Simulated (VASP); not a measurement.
Set up this calculation in VASP 6.6.1, as the native input.

```yaml
Task: single point
Functional: PBE
Potentials_or_basis: VASP PAW PBE potentials, release 64 (K_sv, Eu)
Cutoff: 600 eV
k_mesh: 3 × 3 × 3
Occupations: fermi-dirac, width 0.05 eV
Spin: collinear spin, ferromagnetic start
Starting_moments: "[0.0, 7.0, 7.0, 7.0] μB"
Dipole_correction: no
Further_INCAR_settings: ALGO = Normal; EDIFF = 1e-06; NBANDS = 42
```

The structure of KEu3 lies in POSCAR:

```
KEu3
1.0
    5.8850400000      0.0000000000      0.0000000000
    0.0000000000      5.8850400000      0.0000000000
    0.0000000000      0.0000000000      5.8850400000
K Eu
1 3
Direct
    0.0000000000      0.0000000000      0.0000000000
    0.0000000000      0.5000000000      0.5000000000
    0.5000000000      0.0000000000      0.5000000000
    0.5000000000      0.5000000000      0.0000000000
```

The input as run:

INCAR

```
SYSTEM = KEu3
PREC = Accurate
ENCUT = 600
EDIFF = 1E-6
ISMEAR = -1
SIGMA = 0.05
LREAL = .False.
LASPH = .True.
NELM = 200
ALGO = Normal
ISIF = 2
LWAVE = .False.
LCHARG = .False.
ISPIN = 2
MAGMOM = 0 7 7 7
LORBIT = 11
LMAXMIX = 6
GGA = PE
NBANDS = 42
GGA_COMPAT = .False.
```

KPOINTS

```
Automatic mesh
0
Gamma
  3 3 3
  0 0 0
```

Potentials or basis: VASP PAW PBE potentials, release 64 (K_sv, Eu).

Run with:

```bash
$ cat potpaw_PBE.64/K_sv/POTCAR potpaw_PBE.64/Eu/POTCAR > POTCAR
$ mpirun -np 1 vasp_std > vasp.out
```

Results of the run:

* Pressure: -0.1 GPa
* Net moment: 21.78 μB per cell
* Site moments: K +0.01; Eu +6.70 μB
* Valence electrons inside the program's atomic spheres: K 7.57; Eu 14.72

It took 4.2 min on 1 thread of Intel(R) Xeon(R) 6975P-C (Granite Rapids), with other jobs on the host, peak memory 0.42 GiB.

A closer look at the VASP input:

There is a warning in the output of the VASP run above:

```
Your highest band is occupied at some k-points! Unless you are
performing a calculation for an insulator or semiconductor, without
unoccupied bands, you have included TOO FEW BANDS!! Please increase
the parameter NBANDS in file INCAR to ensure that the highest band
is unoccupied at all k-points. It is always recommended to include
a few unoccupied bands to accelerate the convergence of
molecular-dynamics runs (even for insulators or semiconductors),
since the presence of unoccupied bands improves wavefunction
prediction and helps to suppress 'band-crossings'.
```

With 42 bands the highest one wasn't always empty. A run without an empty band can't tell whether further states should be occupied, and if they should, its results are off.

So the calculation was run again with this line in the INCAR, all else as before:

```
NBANDS = 59
```

The warning no longer appears.

|  | first run | second run |
| --- | --- | --- |
| size of the cell's net moment (μB) | 21.78 | 21.79 |

Here the values hardly move, which could only be known by checking.

Both runs used VASP 6.6.1, the later one in a build with local bug fixes. The second took 192 s on one core of an Intel Xeon 6975P-C, on a shared host.
